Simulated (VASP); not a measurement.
Write the native input for VASP 6.6.1 that does the following.

- Task: single point
- Functional: LDA
- Potentials or basis: VASP PAW LDA potentials, release 64 (Mg_sv, O)
- Cutoff: 600 eV
- k mesh: 9 × 9 × 8
- Occupations: gaussian, width 0.05 eV
- Spin: no spin polarisation
- Dipole correction: no
- Further INCAR settings: ALGO = Normal; EDIFF = 1e-06; NBANDS = 15

The structure of MgO lies in POSCAR:

```
MgO
1.0
    2.8939505899      0.0000000000      0.0000000000
   -1.4469752949      2.5062347281      0.0000000000
    0.0000000000      0.0000000000      2.7198752000
Mg O
1 1
Direct
    0.0000000000      0.0000000000      0.0000000000
    0.3333333333      0.6666666667      0.5000000000
```

This cell differs from its parent crystal: strain -0.015 along x and y, +0.015 along z.

The input as run:

INCAR

```
PREC     = Accurate       # precision mode
ENCUT    = 600            # plane-wave cutoff, eV
EDIFF    = 1E-6           # SCF threshold, eV
ISMEAR   = 0              # smearing method
SIGMA    = 0.05           # smearing width, eV
LREAL    = False          # projectors in reciprocal space
LASPH    = True           # aspherical terms in the spheres
NELM     = 120            # most SCF steps
ALGO     = Normal         # electronic algorithm
ISIF     = 2              # what is computed and relaxed
LWAVE    = False          # write WAVECAR
LCHARG   = False          # write CHGCAR
NBANDS   = 15             # bands
GGA_COMPAT= False
```

KPOINTS

```
regular mesh
0
Gamma
  9 9 8
```

Potentials or basis: VASP PAW LDA potentials, release 64 (Mg_sv, O).

Command:

```sh
$ cat potpaw_LDA.64/Mg_sv/POTCAR potpaw_LDA.64/O/POTCAR > POTCAR
$ mpirun -np 1 vasp_std > vasp.out
```

It gave:

The pressure is -8.0 GPa and the band gap on the k mesh is 3.00 eV, indirect (least direct gap 3.46 eV).

Caveat: the cell differs from its parent crystal (strain -0.015 along x and y, +0.015 along z); the cutoff is under 1.25 times the usual one of these potentials, so pressure, stress and relaxed cells hold a basis-set (Pulay) error.

Run time: 9.2 s on 1 thread of Intel(R) Xeon(R) Platinum 8375C CPU @ 2.90GHz (Ice Lake), with other jobs on the host, peak memory 0.13 GiB.

Checking the settings:

A setting needs another look in the VASP run above. ENCUT = 600 eV leaves little margin over the default cutoff (ENMAX) of the Mg_sv potential. An incomplete basis shows most in the stress, where it acts as a false pressure (Pulay stress), and so also in a relaxed cell. The usual choice for stresses is about 1.3 times the largest ENMAX.

The run was repeated with this line in the INCAR, and nothing else changed:

```
ENCUT = 650
```

|  | first run | second run |
| --- | --- | --- |
| pressure (GPa) | -7.97 | -8.30 |
| gap on the k mesh (eV) | 3.00 | 2.99 |

With the change the pressure falls by 0.33 GPa. As far as this setting goes, the second run's values are the better ones. The other settings and the input cell are as before, and weren't tested.

Both runs used VASP 6.6.1, the later one in a build with local bug fixes that don't change this comparison. The second took 10 s on one core of an Intel Xeon Platinum 8375C, on a shared host.
